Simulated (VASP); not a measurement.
# ZrSe2: what each functional gives, and what it costs, part 2 of 2

How far up the ladder of functionals must one climb to get the gap of ZrSe2 right? LASPH is on for some levels and off for others; the table marks which. The start is a computed cell from the Materials Project.

VASP 6.6.1, plane waves and PAW; the level of theory is named at each step.

So far, least gap on mesh and path (eV): step 2 (bands, level LDA, k 4×4×2) 0.289; step 3 (bands, level PBEsol, k 4×4×2) 0.330; step 4 (bands, level PBE, k 4×4×2) 0.391; step 5 (bands, level TB-mBJ, k 4×4×2) 0.906; step 7 (bands, level HSE06, k 4×4×2) 1.14.

## Step 8: Dielectric constant for the exchange share

This step: PBE; plane waves and PAW (Zr_sv, Se) (VASP 6.6.1).

The share of exact exchange of the next level is the inverse of the dielectric constant, which this PBE response run supplies.

Input file INCAR:

```
SYSTEM = ZrSe2
PREC = Accurate
ENCUT = 400
EDIFF = 1E-08
NELM = 100
ISMEAR = 0
SIGMA = 0.01
LREAL = .FALSE.
ALGO = Normal
GGA = PE
NBANDS = 18
LORBIT = 11
LWAVE = .FALSE.
LCHARG = .FALSE.
KPAR = 4
LEPSILON = .TRUE.
```

Input file POSCAR:

```
ZrSe2
1.0
    3.8111525102      0.0000000000      0.0000000000
   -1.9055762551      3.3005548915      0.0000000000
    0.0000000000      0.0000000000      6.3999068900
Zr Se
1 2
Direct
    0.0000000000      0.0000000000      0.0000000000
    0.6666666700      0.3333333300      0.7558824100
    0.3333333300      0.6666666700      0.2441175900
```

Input file KPOINTS:

```
Automatic mesh
0
Gamma
7 7 4
0 0 0
```

PAW data sets: Zr_sv and Se (PBE family, release 64).

Run with:

```
> mpirun -np 4 vasp_std
```

Wall time 1.7 min (4 MPI ranks of Intel Xeon 6975P-C (Granite Rapids), shared host); peak memory 1.2 GiB.

Energies printed during the response cycles are not total energies of the cell. The dielectric response converges more slowly with the mesh than energies do, so tensor and charges may still move on a finer one.

This step gave:

```yaml
irreducible_k_points: 28
fermi_energy: 3.959 eV
pressure: 0.6114 GPa
conduction_bottom_at_k: 0.4286, 0, 0.5
gap_on_the_k_mesh: 0.4862 eV
least_direct_gap_on_the_k_mesh: 1.107 eV
```

Electronic dielectric tensor with local fields:

```
18.84  0.00  0.00
 0.00 18.84  0.00
 0.00  0.00  6.29
```

Born effective charge (e), principal values of the symmetric part by kind of site:

```
atom  atoms with these values    low  middle   high   mean
 Zr1                        1   1.79    8.71   8.71   6.40
 Se2                        2  -4.35   -4.35  -0.89  -3.20
```

In full for Se2:

```
-4.35  0.00  0.00
 0.00 -4.35  0.00
 0.00  0.00 -0.89
```

Force by atom:

```
atom  x (eV/Å)  y (eV/Å)  z (eV/Å)   size
 Zr1     0.000     0.000     0.000  0.000
 Se2     0.000     0.000    -0.130  0.130
 Se3     0.000     0.000     0.130  0.130
```

The Born charges sum to zero; the printed set may have that rule imposed, so this is no test.

## Step 9: Bands with PBE-EpsX, k 4×4×2

This step: PBE-EpsX, exact-exchange share 1/14.656; plane waves and PAW (Zr_sv, Se) (VASP 6.6.1).

Here the share of exact exchange is set to the inverse of the computed dielectric constant, since screening weakens exchange.

Input file INCAR:

```
SYSTEM = ZrSe2
PREC = Accurate
ENCUT = 400
EDIFF = 1E-06
NELM = 100
ISMEAR = 0
SIGMA = 0.02
LREAL = .FALSE.
ALGO = Normal
LHFCALC = .TRUE.
AEXX = 0.068
GGA = PE
LASPH = .TRUE.
NBANDS = 18
PRECFOCK = Fast
HFRCUT = -1
LORBIT = 11
LWAVE = .FALSE.
LCHARG = .FALSE.
KPAR = 4
```

POSCAR is that of step 8.

Input file KPOINTS:

```
Automatic mesh
0
Gamma
4 4 2
0 0 0
```

Input file KPOINTS_OPT:

```
Line mode
6
Line-mode
Reciprocal
  0.00000000   0.00000000   0.00000000 GAMMA
  0.50000000   0.00000000   0.00000000 M

  0.50000000   0.00000000   0.00000000 M
  0.33333333   0.33333333   0.00000000 K

  0.33333333   0.33333333   0.00000000 K
  0.00000000   0.00000000   0.00000000 GAMMA

  0.00000000   0.00000000   0.00000000 GAMMA
  0.00000000   0.00000000   0.50000000 A

  0.00000000   0.00000000   0.50000000 A
  0.50000000   0.00000000   0.50000000 L

  0.50000000   0.00000000   0.50000000 L
  0.33333333   0.33333333   0.50000000 H

  0.33333333   0.33333333   0.50000000 H
  0.00000000   0.00000000   0.50000000 A

  0.50000000   0.00000000   0.50000000 L
  0.50000000   0.00000000   0.00000000 M

  0.33333333   0.33333333   0.00000000 K
  0.33333333   0.33333333   0.50000000 H
```

Run with:

```
> mpirun -np 4 vasp_std
```

It took 1.7 min on 4 MPI ranks; peak memory 0.77 GiB; 6.6 min of CPU time.

The k-mesh is coarse for unscreened exact exchange, which converges slowly with it. The share of exact exchange rests on that dielectric constant; a constant that is too large makes it too small.

The electronic bands at the labelled points (eV, zero at the valence-band top; v1 is the highest filled band, c1 the lowest empty one):

```
          point     v4     v3     v2     v1    c1    c2    c3    c4
              Γ  -2.71  -0.11   0.00   0.00  1.45  1.45  1.98  4.76
0.40 of the way  -2.54  -2.10  -0.85  -0.30  1.37  2.34  2.52  4.32
              M  -2.65  -2.53  -2.02  -1.28  0.95  2.94  3.29  5.26
0.40 of the way  -2.56  -2.47  -2.05  -1.83  1.54  2.92  3.14  4.72
              K  -3.55  -2.29  -2.29  -1.82  2.12  3.00  3.00  4.47
0.40 of the way  -3.22  -2.44  -2.10  -1.02  1.77  2.54  3.17  3.97
              Γ  -2.71  -0.11   0.00   0.00  1.45  1.45  1.98  4.76
0.40 of the way  -2.70  -0.74  -0.04  -0.04  1.44  1.44  2.18  4.86
              A  -2.68  -1.92  -0.12  -0.12  1.43  1.43  2.35  5.06
0.40 of the way  -2.54  -1.98  -1.01  -0.88  1.35  2.37  3.04  3.91
              L  -2.65  -2.55  -1.06  -1.05  0.76  2.93  3.27  4.94
0.40 of the way  -2.60  -2.53  -1.76  -1.27  1.28  2.92  3.09  4.63
              H  -3.43  -2.29  -2.04  -2.04  2.17  2.66  2.66  5.18
0.40 of the way  -2.49  -2.15  -2.12  -1.12  1.92  2.12  3.19  4.35
              A  -2.68  -1.92  -0.12  -0.12  1.43  1.43  2.35  5.06
      jump to L  -2.65  -2.55  -1.06  -1.05  0.76  2.93  3.27  4.94
0.60 of the way  -2.58  -2.58  -1.66  -1.20  0.90  2.94  3.28  5.22
              M  -2.65  -2.53  -2.02  -1.28  0.95  2.94  3.29  5.26
      jump to K  -3.55  -2.29  -2.29  -1.82  2.12  3.00  3.00  4.47
0.40 of the way  -3.60  -2.20  -2.20  -1.97  2.14  2.86  2.86  4.71
              H  -3.43  -2.29  -2.04  -2.04  2.17  2.66  2.66  5.18
```

Of the projections kept (Zr, Se), the largest for each band there; the rest of the weight can lie on other orbitals:

```
point       v4       v3       v2       v1       c1       c2       c3       c4
    Γ  Se 0.54  Se 0.99  Se 0.98  Se 0.98  Zr 0.95  Zr 0.95  Zr 0.87  Zr 0.57
    M  Se 0.63  Se 0.58  Se 0.95  Se 0.95  Zr 0.78  Zr 0.99  Zr 0.95  Zr 0.81
    K  Se 0.70  Se 0.74  Se 0.74  Se 0.92  Zr 0.94  Zr 0.79  Zr 0.79  Zr 0.82
    Γ  Se 0.54  Se 0.99  Se 0.98  Se 0.98  Zr 0.95  Zr 0.95  Zr 0.87  Zr 0.57
    A  Se 0.53  Se 0.99  Se 0.98  Se 0.98  Zr 0.95  Zr 0.95  Zr 0.78  Zr 0.57
    L  Se 0.59  Se 0.65  Se 0.95  Se 0.94  Zr 0.83  Zr 0.99  Zr 0.95  Zr 0.69
```

The gap is 0.76 eV, indirect, from Γ to L. Against LDA that is +0.47 eV; this run took 7.9 times the core time, on fewer points of the path. The gap lies -0.44 eV from the measured 1.20 eV.

## Step 10: Bands with B3LYP, k 4×4×2

This step: B3LYP; plane waves and PAW (Zr_sv, Se) (VASP 6.6.1).

B3LYP, with a fifth of exact exchange, was fitted to molecules.

Edit INCAR of step 9 so:

```diff
@@ -10,4 +10,7 @@
 LHFCALC = .TRUE.
-AEXX = 0.068
-GGA = PE
+AEXX = 0.2
+GGA = B3
+AGGAX = 0.72
+AGGAC = 0.81
+ALDAC = 0.19
 LASPH = .TRUE.
```

POSCAR is that of step 9.

KPOINTS is that of step 9.

KPOINTS_OPT is that of step 9.

Run with:

```
> mpirun -np 4 vasp_std
```

Elapsed: 1.9 min, on 4 MPI ranks; peak memory 0.8 GiB.

Electronic bands along the path, in eV, zero at the valence-band top; v1 is the highest filled band, c1 the lowest empty one:

```
          point     v4     v3     v2     v1    c1    c2    c3    c4
              Γ  -2.89  -0.11   0.00   0.00  2.25  2.25  2.84  5.55
0.40 of the way  -2.71  -2.15  -0.85  -0.30  2.19  3.15  3.37  5.13
              M  -2.76  -2.70  -2.09  -1.34  1.74  3.79  4.17  6.12
0.40 of the way  -2.66  -2.59  -2.11  -1.90  2.33  3.76  4.01  5.57
              K  -3.68  -2.37  -2.37  -1.91  2.97  3.85  3.85  5.28
0.40 of the way  -3.35  -2.55  -2.19  -1.04  2.58  3.36  4.04  4.77
              Γ  -2.89  -0.11   0.00   0.00  2.25  2.25  2.84  5.55
0.40 of the way  -2.88  -0.73  -0.04  -0.04  2.25  2.25  3.03  5.66
              A  -2.85  -1.99  -0.12  -0.12  2.23  2.23  3.22  5.88
0.40 of the way  -2.71  -2.02  -1.04  -0.88  2.17  3.18  3.89  4.71
              L  -2.83  -2.68  -1.11  -1.09  1.56  3.77  4.16  5.76
0.40 of the way  -2.76  -2.64  -1.82  -1.31  2.07  3.77  3.97  5.45
              H  -3.58  -2.40  -2.16  -2.16  3.02  3.52  3.52  6.00
0.40 of the way  -2.63  -2.20  -2.19  -1.16  2.74  2.94  4.04  5.17
              A  -2.85  -1.99  -0.12  -0.12  2.23  2.23  3.22  5.88
      jump to L  -2.83  -2.68  -1.11  -1.09  1.56  3.77  4.16  5.76
0.60 of the way  -2.75  -2.69  -1.70  -1.26  1.69  3.78  4.16  6.05
              M  -2.76  -2.70  -2.09  -1.34  1.74  3.79  4.17  6.12
      jump to K  -3.68  -2.37  -2.37  -1.91  2.97  3.85  3.85  5.28
0.40 of the way  -3.74  -2.29  -2.29  -2.07  2.99  3.71  3.71  5.52
              H  -3.58  -2.40  -2.16  -2.16  3.02  3.52  3.52  6.00
```

Of the projections kept (Zr, Se), the largest for each band there; the rest of the weight can lie on other orbitals:

```
point       v4       v3       v2       v1       c1       c2       c3       c4
    Γ  Se 0.54  Se 0.99  Se 0.98  Se 0.98  Zr 0.96  Zr 0.96  Zr 0.87  Zr 0.58
    M  Se 0.64  Se 0.58  Se 0.95  Se 0.95  Zr 0.79  Zr 0.99  Zr 0.95  Zr 0.80
    K  Se 0.70  Se 0.75  Se 0.75  Se 0.92  Zr 0.95  Zr 0.81  Zr 0.81  Zr 0.81
    Γ  Se 0.54  Se 0.99  Se 0.98  Se 0.98  Zr 0.96  Zr 0.96  Zr 0.87  Zr 0.58
    A  Se 0.54  Se 0.99  Se 0.98  Se 0.98  Zr 0.95  Zr 0.95  Zr 0.79  Zr 0.58
    L  Se 0.60  Se 0.66  Se 0.94  Se 0.95  Zr 0.85  Zr 0.99  Zr 0.95  Zr 0.70
```

The gap is 1.56 eV, indirect, from Γ to L. Against LDA that is +1.27 eV; this run took 9.1 times the core time, on fewer points of the path. The gap lies +0.36 eV from the measured 1.20 eV.

## Step 11: Bands with HSE03, k 4×4×2

This step: HSE03; plane waves and PAW (Zr_sv, Se) (VASP 6.6.1).

HSE03, as typed here, screens exact exchange more strongly than HSE06 (HFSCREEN 0.3 against 0.2).

Edit INCAR of step 10 so:

```diff
@@ -10,7 +10,5 @@
 LHFCALC = .TRUE.
-AEXX = 0.2
-GGA = B3
-AGGAX = 0.72
-AGGAC = 0.81
-ALDAC = 0.19
+AEXX = 0.25
+GGA = PE
+HFSCREEN = 0.3
 LASPH = .TRUE.
@@ -18,3 +16,2 @@
 PRECFOCK = Fast
-HFRCUT = -1
 LORBIT = 11
```

POSCAR is that of step 10.

KPOINTS is that of step 10.

KPOINTS_OPT is that of step 10.

Run with:

```
> mpirun -np 4 vasp_std
```

Wall time 2 min (4 MPI ranks); peak memory 1.2 GiB.

Electronic bands along the path, in eV, zero at the valence-band top; v1 is the highest filled band, c1 the lowest empty one:

```
          point     v4     v3     v2     v1    c1    c2    c3    c4
              Γ  -2.84  -0.10   0.00   0.00  1.70  1.70  2.26  5.04
0.40 of the way  -2.67  -2.16  -0.86  -0.30  1.60  2.62  2.81  4.59
              M  -2.72  -2.64  -2.10  -1.36  1.13  3.29  3.65  5.58
0.40 of the way  -2.63  -2.59  -2.14  -1.92  1.74  3.25  3.49  5.03
              K  -3.70  -2.38  -2.38  -1.93  2.41  3.30  3.30  4.76
0.40 of the way  -3.34  -2.57  -2.18  -1.04  2.03  2.78  3.54  4.23
              Γ  -2.84  -0.10   0.00   0.00  1.70  1.70  2.26  5.04
0.40 of the way  -2.83  -0.74  -0.04  -0.04  1.69  1.69  2.46  5.14
              A  -2.80  -1.94  -0.12  -0.12  1.68  1.68  2.64  5.35
0.40 of the way  -2.67  -2.02  -1.03  -0.88  1.57  2.65  3.34  4.17
              L  -2.77  -2.64  -1.13  -1.12  0.95  3.28  3.64  5.25
0.40 of the way  -2.72  -2.61  -1.84  -1.33  1.49  3.26  3.44  4.91
              H  -3.59  -2.40  -2.12  -2.12  2.48  2.96  2.96  5.46
0.40 of the way  -2.61  -2.23  -2.19  -1.16  2.19  2.35  3.53  4.63
              A  -2.80  -1.94  -0.12  -0.12  1.68  1.68  2.64  5.35
      jump to L  -2.77  -2.64  -1.13  -1.12  0.95  3.28  3.64  5.25
0.60 of the way  -2.69  -2.67  -1.72  -1.28  1.08  3.29  3.65  5.54
              M  -2.72  -2.64  -2.10  -1.36  1.13  3.29  3.65  5.58
      jump to K  -3.70  -2.38  -2.38  -1.93  2.41  3.30  3.30  4.76
0.40 of the way  -3.76  -2.29  -2.29  -2.07  2.44  3.17  3.17  4.99
              H  -3.59  -2.40  -2.12  -2.12  2.48  2.96  2.96  5.46
```

Of the projections kept (Zr, Se), the largest for each band there; the rest of the weight can lie on other orbitals:

```
point       v4       v3       v2       v1       c1       c2       c3       c4
    Γ  Se 0.55  Se 0.99  Se 0.98  Se 0.98  Zr 0.95  Zr 0.95  Zr 0.87  Zr 0.58
    M  Se 0.65  Se 0.59  Se 0.95  Se 0.95  Zr 0.78  Zr 0.99  Zr 0.95  Zr 0.81
    K  Se 0.71  Se 0.75  Se 0.75  Se 0.92  Zr 0.94  Zr 0.80  Zr 0.80  Zr 0.82
    Γ  Se 0.55  Se 0.99  Se 0.98  Se 0.98  Zr 0.95  Zr 0.95  Zr 0.87  Zr 0.58
    A  Se 0.54  Se 0.99  Se 0.98  Se 0.98  Zr 0.95  Zr 0.95  Zr 0.79  Zr 0.57
    L  Se 0.60  Se 0.66  Se 0.94  Se 0.95  Zr 0.84  Zr 0.99  Zr 0.95  Zr 0.70
```

The gap is 0.95 eV, indirect, from Γ to L. Against LDA that is +0.66 eV; this run took 9.3 times the core time, on fewer points of the path. The gap lies -0.25 eV from the measured 1.20 eV.

## Step 12: Bands with PBE + SOC

This step: PBE, spin-orbit coupling; plane waves and PAW (Zr_sv, Se) (VASP 6.6.1).

Spin-orbit coupling needs spinors and the noncollinear program, where each band holds one electron.

Input file INCAR:

```
SYSTEM = ZrSe2
PREC = Accurate
ENCUT = 400
EDIFF = 1E-06
NELM = 100
ISMEAR = 0
SIGMA = 0.02
LREAL = .FALSE.
ALGO = Normal
GGA = PE
LNONCOLLINEAR = .TRUE.
MAGMOM = 0 0 0 0 0 0 0 0 0
NBANDS = 36
GGA_COMPAT = .FALSE.
LASPH = .TRUE.
LSORBIT = .TRUE.
LMAXMIX = 4
LORBIT = 11
LWAVE = .FALSE.
LCHARG = .FALSE.
KPAR = 4
```

POSCAR is that of step 11.

Input file KPOINTS:

```
Automatic mesh
0
Gamma
5 5 3
0 0 0
```

Edit KPOINTS_OPT of step 11 so:

```diff
@@ -1,3 +1,3 @@
 Line mode
-6
+16
 Line-mode
```

Run with:

```
> mpirun -np 4 vasp_ncl
```

Wall time 77 s (4 MPI ranks); peak memory 1.3 GiB.

LASPH is switched on together with spin-orbit coupling, so the change from the scalar run holds both.

Electronic bands along the path, in eV, zero at the valence-band top; v1 is the highest filled band, c1 the lowest empty one:

```
          point     v4     v3     v2     v1    c1    c2    c3    c4
              Γ  -0.08  -0.08   0.00   0.00  0.92  0.92  0.93  0.93
0.47 of the way  -1.14  -1.14  -0.61  -0.61  0.78  0.78  1.92  1.92
              M  -2.12  -2.12  -1.36  -1.36  0.45  0.45  2.36  2.36
0.47 of the way  -2.33  -2.33  -1.86  -1.86  1.16  1.16  2.35  2.35
              K  -2.35  -2.35  -1.88  -1.88  1.58  1.58  2.38  2.38
0.47 of the way  -1.99  -1.99  -0.92  -0.92  1.18  1.18  1.89  1.89
              Γ  -0.08  -0.08   0.00   0.00  0.92  0.92  0.93  0.93
0.47 of the way  -0.32  -0.32  -0.05  -0.05  0.92  0.92  0.93  0.93
              A  -0.41  -0.41  -0.12  -0.12  0.91  0.91  0.91  0.91
0.47 of the way  -1.20  -1.20  -1.00  -1.00  0.75  0.75  1.98  1.98
              L  -1.32  -1.32  -1.02  -1.02  0.26  0.26  2.36  2.36
0.47 of the way  -2.02  -2.02  -1.43  -1.43  0.89  0.89  2.33  2.33
              H  -2.13  -2.13  -2.09  -2.09  1.63  1.63  2.05  2.05
0.47 of the way  -2.00  -2.00  -1.10  -1.10  1.34  1.34  1.55  1.55
              A  -0.41  -0.41  -0.12  -0.12  0.91  0.91  0.91  0.91
      jump to L  -1.32  -1.32  -1.02  -1.02  0.26  0.26  2.36  2.36
0.53 of the way  -1.71  -1.71  -1.24  -1.24  0.39  0.39  2.36  2.36
              M  -2.12  -2.12  -1.36  -1.36  0.45  0.45  2.36  2.36
      jump to K  -2.35  -2.35  -1.88  -1.88  1.58  1.58  2.38  2.38
0.47 of the way  -2.25  -2.25  -2.05  -2.05  1.60  1.60  2.21  2.21
              H  -2.13  -2.13  -2.09  -2.09  1.63  1.63  2.05  2.05
```

Of the projections kept (Zr, Se), the largest for each band there; the rest of the weight can lie on other orbitals:

```
point       v4       v3       v2       v1       c1       c2       c3       c4
    Γ  Se 0.99  Se 0.99  Se 0.98  Se 0.98  Zr 0.95  Zr 0.95  Zr 0.95  Zr 0.95
    M  Se 0.95  Se 0.95  Se 0.95  Se 0.95  Zr 0.77  Zr 0.77  Zr 0.99  Zr 0.99
    K  Se 0.73  Se 0.73  Se 0.92  Se 0.92  Zr 0.94  Zr 0.94  Zr 0.79  Zr 0.79
    Γ  Se 0.99  Se 0.99  Se 0.98  Se 0.98  Zr 0.95  Zr 0.95  Zr 0.95  Zr 0.95
    A  Se 0.98  Se 0.98  Se 0.98  Se 0.98  Zr 0.95  Zr 0.95  Zr 0.95  Zr 0.95
    L  Se 0.95  Se 0.95  Se 0.95  Se 0.95  Zr 0.83  Zr 0.83  Zr 0.99  Zr 0.99
```

The gap is 0.26 eV, indirect, from Γ to L. Against PBE that is -0.13 eV, on another mesh; this run took 5.2 times the core time. The gap lies -0.94 eV from the measured 1.20 eV.

## Step 13: The ladder as a table

This step: ladder of functionals on one cell; plane waves and PAW (VASP 6.6.1).

Derived from the runs above.

A gap of 0 means none; cost is the wall time of each run, as given at its step, times its ranks, without the set-up around it; LASPH differs between rows, which moves results and costs too. Results by level, by row:

```
    level  gap (eV)  least direct gap (eV)  pressure (GPa)  cost (core minutes)  LASPH
      LDA     0.289                  0.959           -3.52                0.853    off
   PBEsol      0.33                  1.007           -1.83                 1.17    off
      PBE     0.391                  1.054            1.02                0.987    off
   TB-mBJ     0.906                  1.481               -                 2.73     on
    HSE06     1.136                  1.893               -                 6.73     on
 PBE-EpsX     0.762                  1.451               -                 6.73     on
    B3LYP     1.563                  2.251               -                  7.8     on
    HSE03     0.951                  1.699               -                 7.95     on
PBE + SOC     0.263                  0.924            0.77                 5.13     on
```

## Step 14: What came out

```yaml
gap_lda: 0.289 eV
gap_pbesol: 0.330 eV
gap_pbe: 0.391 eV
gap_tb_mbj: 0.906 eV
gap_hse06: 1.14 eV
gap_pbe_epsx: 0.762 eV
gap_b3lyp: 1.56 eV
gap_hse03: 0.951 eV
gap_pbe_soc: 0.263 eV
```

What this shows: For ZrSe2, without spin-orbit coupling, the functional decides between a gap of 0.289 eV (LDA) and 1.56 eV (B3LYP), while across these levels the cost spans a factor of 9.3. The cheapest level whose gap lies within 0.15 eV of experiment (a bound picked here) is HSE06, at 6.7 core minutes. The measured gap holds spin-orbit coupling, which only the runs so named include; it raises a p-like valence top, so a match without it is partly luck. In most such crystals zero-point and thermal motion narrow the gap, so the static value to match lies above the measured one, and levels a little over it fare better than the table shows. HSE06 moves the gap by +0.75 eV from PBE, at about 6.8 times the core time, though on fewer points of the path. Spin-orbit coupling changes the PBE gap by -0.13 eV (the two runs use different meshes). Adding the spin-orbit shift of PBE (-0.13 eV) to levels run without it gives estimates of 0.78 eV for TB-mBJ, 1.01 eV for HSE06, 0.63 eV for PBE-EpsX and 1.43 eV for B3LYP; the shift need not carry over unchanged. TB-mBJ lands -0.23 eV from HSE06 at 41 % of its cost. All levels use one geometry, and one mesh but for spin-orbit runs, kept coarse to afford the hybrids, so no gap here is fully converged. Costs come from a shared host, and the hybrids use PRECFOCK = Fast. These are single-particle gaps of a static lattice, without excitons or temperature. LASPH is on for some levels and off for others, so differences between them are not the functional's alone. The spin-orbit shifts include the switch to LASPH.

Comparison with the measured values:

```
                 quantity  measured           PBEsol              PBE           TB-mBJ            HSE06  PBE + spin-orbit  HSE06 plus the spin-orbit shift of PBE  B3LYP plus the spin-orbit shift of PBE
band gap (least gap) (eV)       1.2  0.33 (-0.87 eV)  0.39 (-0.81 eV)  0.91 (-0.29 eV)  1.14 (-0.06 eV)   0.26 (-0.94 eV)                         1.01 (-0.19 eV)                         1.43 (+0.23 eV)
```

Measured values from arxiv:2210.12074 (2022).

How well it matches: For the band gap, of the levels listed nearest comes HSE06 (-0.06 eV, good agreement) and farthest PBE + spin-orbit (-0.94 eV, a clear miss). Zero-point and thermal motion shift the measured gap. No cell relaxation is part of this session.

## A fault in the set-up: LASPH was left off and too coarse a k mesh for the dielectric tensor

The input of the dielectric run in step 8 doesn't set LASPH, which is off by default. Inside the PAW spheres, exchange and correlation then miss part of what the density's non-spherical shape contributes. That usually matters most for d and f shells, such as those of Zr, and VASP doesn't warn of it.

The dielectric tensor of the same run comes from a 7×7×4 mesh. It converges far more slowly with the k mesh than the energy does, because the transitions with the least energy weigh most and often lie in a small part of the zone. VASP doesn't warn of that, so only denser meshes can show it.

The rerun turns LASPH on and has a denser mesh. Changes to INCAR:

```diff
-KPAR = 4
+KPAR = 1
+LASPH = .TRUE.
```

KPOINTS:

```
Automatic mesh
0
Gamma
28 28 16
0 0 0
```

VASP rounds the bands to 24 for these ranks. The runs of the test:

| run | LASPH | k mesh | ε∞ xx | Born charge xx of the first Zr (e) | Born charge zz of the first Zr (e) | Born charge xx of the first Se (e) | wall time |
| --- | --- | --- | --- | --- | --- | --- | --- |
| first run | off | 7×7×4 | 18.838 | 8.708 | 1.787 | -4.354 | 1.7 min |
| the same again | off | 7×7×4 | 18.838 | 8.708 | 1.787 | -4.354 | 2.8 min |
| test | on | 11×11×6 | 15.631 | 7.697 | 1.736 | -3.849 | 7.7 min |
| test | on | 14×14×8 | 15.088 | 7.572 | 1.731 | -3.786 | 8.6 min |
| test | on | 21×21×12 | 14.874 | 7.534 | 1.730 | -3.767 | 26 min |
| rerun | on | 28×28×16 | 14.863 | 7.533 | 1.730 | -3.766 | 57 min |

The last step of the series changes these results by at most 0.012 in ε∞ and 0.002 e, which is about how well the rerun is converged in these settings. The first run was on 4 MPI ranks of Intel Xeon 6975P-C (Granite Rapids), shared host. The new runs used another build of VASP 6.6.1, on 8 MPI ranks of AMD EPYC (Zen 3) in a virtual machine, shared host.

ε∞ xx goes from 18.838 to 14.863 (-21.1 %), the Born charge xx of the first Zr goes from 8.708 to 7.533 e (-13.5 %) and the Born charge zz of the first Zr goes from 1.787 to 1.730 e (-3.2 %). The new values replace the first ones. The other numbers above are still those of the first settings.

[Lines on the potential files, build, host, timing and source positions are cut from VASP's logs without a mark.]

[Logs are printed without paths, hosts, clocks, repeated set-up lines and the standing remarks that a program may print on its own settings, such as how far it seeks lower states.]

[Hosts, paths, dates, database ids (printed as entryN), source tags and the programs' standing remarks are cut or masked in the printed files.]

[In band tables of VASP the shares of atoms and orbitals are scaled to a sum of 1 inside the atoms' spheres.]
